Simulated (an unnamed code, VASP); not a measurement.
# Cross-check of TeWS between VASP and the unnamed code, part 2 of 2

Wanted: the spread between two codes on one cell, functional and k mesh. The cell is taken from a series of runs on this material, whose earlier steps may have relaxed, scaled, displaced or heated it; both programs get it as it stands.

VASP 6.6.1 and the unnamed code.

So far: The structure; VASP: zone-centre phonons, PBEsol.

## 3. The unnamed code: zone-centre phonons, PBEsol

Level of this step: the unnamed code beside VASP: Kohn-Sham DFT, plane waves, PBEsol (unnamed code).

The unnamed code runs on its PAW soft_1 files.

The same cell, functional and mesh now go to the unnamed code, which takes its cutoff from its data sets.

Input file input.yaml:

```yaml
crystal:
  lattice:
    - [3.2832678053, 0.0, 0.0]
    - [-1.6416339026, 2.8433933268, 0.0]
    - [0.0, 0.0, 30.4]
  atoms:
    - { symbol: W, position: [0.3333333333, 0.6666666667, 0.3325638361] }
    - { symbol: S, position: [0.6666666667, 0.3333333333, 0.3815764048] }
    - { symbol: Te, position: [0.6666666667, 0.3333333333, 0.2694123906] }
  periodic: [true, true, false]
kpoints:
  mp_grid: { grid: [9, 9, 1] }
hamiltonian:
  xc: pbesol
  pseudopotentials: { kind: paw, paw: { folder: soft_1 }, xc_functional: pbe }
scf:
  occupations: { method: fixed }
output:
  eigenvalues: true
phonons:
  method: dfpt
```

On the command line:

```sh
$ dft run input.yaml --threads 4 --pin off --max-ram 16384MiB --backend cpu --events-out ev --progress --plain --runs-dir out
```

Numbers of over 12 decimals in the logs are rounded to 6 here.

What it wrote:

```text
Engine: dft, aarch64-unknown-linux-gnu
Pseudopotentials: kind: paw
Pseudopotential: W, paw, valence charge 14, recommended cutoff 420 eV (normal), soft_1/W.paw
Pseudopotential: S, paw, valence charge 6, recommended cutoff 420 eV (normal), soft_1/S.paw
Pseudopotential: Te, paw, valence charge 16, recommended cutoff 420 eV (normal), soft_1/Te.paw
Functional definition: PBEsol
  exchange = pbesol_x
  correlation = pbesol_c
Crystal: 3 atoms, lattice volume = 283.803 Å³
Basis set: ecut = 420 eV, 5681 PW (Γ), exchange–correlation on 48×48×432 points (8 copies of the dense FFT grid, shifted against one another)
Bands: 22, of which v1, the nominal top of the filled ones, is band 18 counted from 1 (17 counted from 0)
Symmetry: 6 space group operations
k-points: 25 of 81 (irreducible under 2 space group operations, time reversal used)
Non-local potential: W, projectors of the file, l = 0: 3, l = 1: 2, l = 2: 2, l = 3: 1
Non-local potential: S, projectors of the file, l = 0: 2, l = 1: 2, l = 2: 1
Non-local potential: Te, projectors of the file, l = 0: 2, l = 1: 2, l = 2: 2, l = 3: 1
PAW form: soft (Blöchl's): semilocal exchange-correlation on the pseudo side does not see the compensation charge
PAW frozen core: W, regenerated for the run's functional, and the local potential with it (the file was generated under x = pbe(κ = 0.804, μ = 0.219515), c = pbe(β = 0.066725))
PAW frozen core: S, regenerated for the run's functional, and the local potential with it (the file was generated under x = pbe(κ = 0.804, μ = 0.219515), c = pbe(β = 0.066725))
PAW frozen core: Te, regenerated for the run's functional, and the local potential with it (the file was generated under x = pbe(κ = 0.804, μ = 0.219515), c = pbe(β = 0.066725))
PAW one-centre angular grid: W, 590 points (default); XC on 64 Gauss nodes
PAW one-centre angular grid: S, 110 points (default); XC on 64 Gauss nodes
PAW one-centre angular grid: Te, 590 points (default); XC on 64 Gauss nodes
Initial density: superposition of atomic densities (neutral atoms: chi_scale 0, normalization atom)
Initial wavefunctions: pseudopotential atomic-orbital guess
Functional: x = pbesol(κ = 0.804, μ = 0.123457), c = pbesol(β = 0.046)
SCF iter   1: F=—  HF=-18045.872362 eV  |F-HF|=—  |Δ(HF+E_count)|=         —  Δρ=1.71e-2  dr2=3.90e0  ethr=3.10e-3  ⟨swp⟩=7.3  Hψ=3373  notcnv=0  defer=45
preconditioner: auto → Resta (q_TF=auto, 1.934 Å⁻¹)  ε∞=2.3  [insulator: Δε(μ)=1.572 eV  Ē_g=8.287 eV  n_scr=18 (ndim 8)  ℏωp=9.4 eV  f_vac=0.750  ε∞_Penn≈2.3  vacuum switching on, ρ_ref=5.0e-3 e/Å³]
SCF iter   2: F=—  HF=-18046.134905 eV  |F-HF|=—  |Δ(HF+E_count)|=   2.63e-1  Δρ=1.70e-2  dr2=1.00e1  ethr=3.10e-3  ⟨swp⟩=7.0  Hψ=2016  notcnv=0  defer=48  recentre
SCF iter   3: F=—  HF=-18045.451764 eV  |F-HF|=—  |Δ(HF+E_count)|=   6.83e-1  Δρ=1.04e-2  dr2=1.02e0  ethr=3.10e-3  ⟨swp⟩=6.3  Hψ=1661  notcnv=0  defer=46
SCF iter   4: F=—  HF=-18045.296461 eV  |F-HF|=—  |Δ(HF+E_count)|=   1.55e-1  Δρ=2.80e-3  dr2=1.96e-2  ethr=2.84e-3  ⟨swp⟩=3.3  Hψ=985  notcnv=0  defer=48
SCF iter   5: F=—  HF=-18045.296016 eV  |F-HF|=—  |Δ(HF+E_count)|=   4.45e-4  Δρ=1.20e-3  dr2=6.75e-3  ethr=5.46e-5  ⟨swp⟩=4.2  Hψ=1498  notcnv=0  defer=48
SCF iter   6: F=—  HF=-18045.295229 eV  |F-HF|=—  |Δ(HF+E_count)|=   7.87e-4  Δρ=2.76e-4  dr2=4.53e-4  ethr=1.88e-5  ⟨swp⟩=4.3  Hψ=1250  notcnv=0  defer=50
SCF iter   7: F=—  HF=-18045.295269 eV  |F-HF|=—  |Δ(HF+E_count)|=   3.99e-5  Δρ=1.26e-4  dr2=4.53e-5  ethr=1.26e-6  ⟨swp⟩=3.2  Hψ=1171  notcnv=0  defer=50
SCF iter   8: F=—  HF=-18045.295294 eV  |F-HF|=—  |Δ(HF+E_count)|=   2.46e-5  Δρ=4.07e-5  dr2=6.93e-6  ethr=1.26e-7  ⟨swp⟩=3.5  Hψ=1219  notcnv=0  defer=50
SCF iter   9: F=—  HF=-18045.295303 eV  |F-HF|=—  |Δ(HF+E_count)|=   9.23e-6  Δρ=1.02e-5  dr2=4.60e-7  ethr=1.93e-8  ⟨swp⟩=3.6  Hψ=1235  notcnv=0  defer=50
SCF iter  10: F=—  HF=-18045.295299 eV  |F-HF|=—  |Δ(HF+E_count)|=   4.27e-6  Δρ=3.03e-6  dr2=6.63e-8  ethr=1.28e-9  ⟨swp⟩=3.3  Hψ=1065  notcnv=0  defer=46
SCF iter  11: F=—  HF=-18045.295299 eV  |F-HF|=—  |Δ(HF+E_count)|=   1.59e-8  Δρ=7.86e-7  dr2=4.05e-9  ethr=1.84e-10  ⟨swp⟩=3.3  Hψ=1077  notcnv=0  defer=46
SCF iter  12: F=—  HF=-18045.295299 eV  |F-HF|=—  |Δ(HF+E_count)|=   2.16e-9  Δρ=5.80e-7  dr2=1.46e-8  ethr=1.12e-11  ⟨swp⟩=3.7  Hψ=1206  notcnv=0  defer=46
SCF iter  13: F=—  HF=-18045.295299 eV  |F-HF|=—  |Δ(HF+E_count)|=  8.00e-10  Δρ=1.24e-7  dr2=1.44e-10  ethr=1.12e-11  ⟨swp⟩=2.9  Hψ=741  notcnv=0  defer=45
SCF iter  14: F=-18045.295299 eV  HF=-18045.295299 eV  |F-HF|=7.28e-12  |Δ(HF+E_count)|=  5.82e-11  Δρ=3.72e-8  dr2=7.75e-12  ethr=1.00e-12  ⟨swp⟩=22.1  Hψ=6235  notcnv=0
SCF 1 converged in 14 iterations: F = -18045.295299 eV  dr2 = 7.75e-12
  greatest PAW one-centre occupation: 0.999 electrons in one spin orbital (limit 2), on the W atom at site 0 (counted from 0), in its partial waves of l = 0
DFPT response loops at Γ: preconditioner auto → none (the input reference at scf.mixing.eps_inf says where Resta's filter doesn't serve); β = 0.50; Broyden in place of MSR1
SCF converged after 14 iterations
Free energy (F): -18045.295299 eV
Harris-Foulkes:  -18045.295299 eV  (|F-HF|=7.28e-12)
Internal energy: -18045.295299 eV  (E = F + TS)
E sigma→0 (E₀):  -18045.295299 eV
Fermi energy:    -5.160280 eV
--- Per-component energies (eV) ---
  E_band       = -1019.509832
  E_kinetic    = 703.425907
  E_local      = -77796.370123  (includes V_loc(G=0)·N_el)
  E_nonlocal   = 81.454228
  E_hartree    = 38490.508006
  E_xc         = -476.475338
  E_vxc        = -417.026760  (∫ρ·V_xc dr)
  E_paw        = -13638.164581  (= ΣΔE_a)
  E_vpaw       = -572.009222  (= ΣTr[D̂ρ^β])
  E_aug_tail   = 0.000230  (compensation charges beyond the density's cutoff)
  E_ewald      = 34589.667756
  E_core_change = 0.658618  (= ΣΔE_core)
  E_smearing   = -0.000000  (= −TS)
  E_closure    = -0.000000  (closes the sum)
  Σ components = -18045.295299   (vs F -18045.295299, Δ=0.00e0)
--- Band table (eV; the first three rows and the last of 25) ---
  k-point 0: bands = [... 14 lower, -7.8870, -5.8573, -5.8573, -5.1603, -2.1860 (-2.1860°), -2.1860 (-2.1860°), -1.3710, -1.0420]
  k-point 1: bands = [... 14 lower, -7.7520, -6.2460, -6.0229, -5.2112, -2.4270 (-2.4270°), -2.0954 (-2.0954°), -2.0840, -1.2223]
  k-point 2: bands = [... 14 lower, -7.7970, -6.9874, -6.1146, -5.6886, -3.3783, -2.4171, -2.1021, -1.0478]
  k-point 24: bands = [... 14 lower, -8.6013, -7.9244, -6.8976, -5.6651, -3.6385, -2.4781, -2.0434, -0.8180]
  ° read free of the cell's end (the report's vacuum.weakly_bound_levels)
--- Phonons (Γ-DFPT): 6 representative perturbations + reference, on 25 of 81 k-points (Σ response iterations 25) ---
  k mesh reduced under 2 symmetry operations, with k and −k counted as one. Each operation leaves every solved perturbation unchanged. A smaller set is not used because it would not reduce the number of displacements times k-points to solve
  ASR residual: 5.027e-5 → 0.000e0 eV/Å²; symmetrization residual: 2.346e-5 eV/Å²
  ASR residual per site (eV/Å²): 5.03e-5 1.46e-5 3.59e-5
  Γ frequencies (cm⁻¹): 0.00 0.00 0.00 153.10 153.10 218.19 322.58 322.58 400.78
  non-analytic LO–TO correction: not included (Born effective charges unavailable; polar crystals: no LO–TO splitting at Γ)
```

The job ended after 30 s (4 threads of Arm Neoverse V2, shared host; peak memory 1 GiB).

## 4. Comparison

Known differences besides the potentials themselves: fixed occupations in the unnamed code, narrow Gaussian smearing in VASP; the unnamed code cuts the interaction across the vacuum, VASP repeats the sheet with a dipole correction (LDIPOL); the data sets hold 36 valence electrons in the unnamed code (on its PAW soft_1 files) and 18 in VASP; the cutoff is 420 eV in the unnamed code and 600 eV in VASP; the unnamed code makes its cores anew for this functional, VASP keeps those of its PBE data sets. Total energies have different zeros and are not compared.

The two programs side by side:

| quantity | unnamed code | VASP | difference |
| --- | --- | --- | --- |
| frequency 1 of the sorted lists (cm⁻¹) | 0.0 | -26.3 | +26.3 |

That frequency is where the two lists differ most. Here are all the zone-centre modes by rising frequency (cm⁻¹; imaginary ones negative). Three are rigid translations and should lie at zero:

| program | modes |
| --- | --- |
| unnamed code | 0.0, 0.0, 0.0, 153.1, 153.1, 218.2, 322.6, 322.6, 400.8 |
| VASP | -26.3, 0.0, 0.0, 153.0, 153.0, 217.7, 324.1, 324.1, 420.9 |

Not compared: the zone-centre modes one by one (VASP has an acoustic mode far from zero). Where the cell holds vacuum, a pressure given here is an average over it and none of the material.

## 5. What the set-up changes

Further runs change the set-up of one program: the unnamed code's method, potentials or start, or VASP's data sets, cutoff or form of LDA. The table gives that difference for each run.

| run | frequency 1 of the sorted lists (cm⁻¹) |
| --- | --- |
| as above | 26 |
| VASP with the data sets W, S and Te_sv_GW | 293 |

## 6. Summary of results

```yaml
difference_in_frequency_1_of_the_sorted_lists_zone_centre_phonons_pbesol: 26 cm⁻¹
```

The difference in frequency 1 of the sorted lists is 26 cm⁻¹ (zone-centre phonons, PBEsol). The data sets hold unlike numbers of valence electrons (36 in the unnamed code and 18 in VASP), so part of the differences may come from the potentials. Zone-centre phonons, PBEsol, VASP with the data sets W, S and Te_sv_GW: the difference in frequency 1 of the sorted lists goes from 26 to 293 cm⁻¹. How closely two codes agree says nothing of how well the functional describes the real material.

## Correction: the dipole correction in a response run

The input and log of the main run discussed here aren't shown above.

The input of VASP's phonon run of TeWS at PBEsol with W + S + Te_sv_GW combines linear response (IBRION = 8) with the dipole correction (LDIPOL). VASP doesn't warn of that, but in this version the combination can spoil the modes that move atoms along the normal. The modes show it: a free slab can be moved in any direction at no cost, so three of them must be zero, yet only two lie within 10 cm⁻¹ of zero.

The rerun leaves the dipole correction out. Changes to INCAR:

```diff
-LDIPOL = .TRUE.
-IDIPOL = 3
-DIPOL = 0.5 0.5 0.328
-LVHAR = .TRUE.
```

The runs of the test:

| run | LDIPOL |
| --- | --- |
| first run | on |
| rerun | off |
| finite displacements | on |

The modes in cm⁻¹, with imaginary ones negative and each column sorted, so that a row need not be the same vibration throughout:

| no. | first run | rerun | finite displacements | unnamed code, unchanged |
| --- | --- | --- | --- | --- |
| 1 | -293.0 | -3.1 | -0.3 | 0.0 |
| 2 | -1.6 | -3.1 | -0.3 | 0.0 |
| 3 | -1.6 | -0.2 | -0.2 | 0.0 |
| 4 | 155.2 | 157.2 | 153.4 | 153.1 |
| 5 | 155.2 | 157.2 | 153.4 | 153.1 |
| 6 | 324.1 | 218.3 | 218.3 | 218.2 |
| 7 | 324.1 | 324.0 | 324.1 | 322.6 |
| 8 | 364.8 | 324.0 | 324.1 | 322.6 |
| 9 | 528.1 | 404.0 | 404.0 | 400.8 |

Finite displacements (IBRION = 6) are an independent check, and do work with the dipole correction. Row by row, the rerun and that check differ by at most 3.9 cm⁻¹. Differences are taken before rounding. The first run was on 2 MPI ranks of Intel Xeon Platinum 8259CL at 2.50GHz (Skylake/Cascade Lake), shared host. The new runs used another build of VASP 6.6.1, on 8 MPI ranks of AMD EPYC (Zen 3) in a virtual machine, shared host.

Other runs of this study shared this setting, and were rerun too (modes are numbered from the lowest):

| run | quantity | first | rerun |
| --- | --- | --- | --- |
| PBEsol phonon run, W + S + Te | mode 1 (cm⁻¹) | -26.3 | 0.0 |
|  | mode 9 (cm⁻¹) | 420.9 | 404.0 |

Row by row, the first run and the rerun differ most at no. 1 (-293.0 against -3.1 cm⁻¹), no. 6 (324.1 against 218.3 cm⁻¹) and no. 9 (528.1 against 404.0 cm⁻¹). Row by row, the rerun and the unnamed code differ by at most 4.1 cm⁻¹. These values supersede the first ones. Other numbers and conclusions above still rest on the first settings, and may be off too.

[Lines on the potential files, build, host, timing and source positions are cut from VASP's logs without a mark.]

[Logs are printed without paths, hosts, clocks, repeated set-up lines and the standing remarks that a program may print on its own settings, such as how far it seeks lower states.]

[Hosts, paths, dates, database ids (printed as entryN), source tags and the programs' standing remarks are cut or masked in the printed files.]

[VASP runs that did not converge can be left out without a line of their own.]
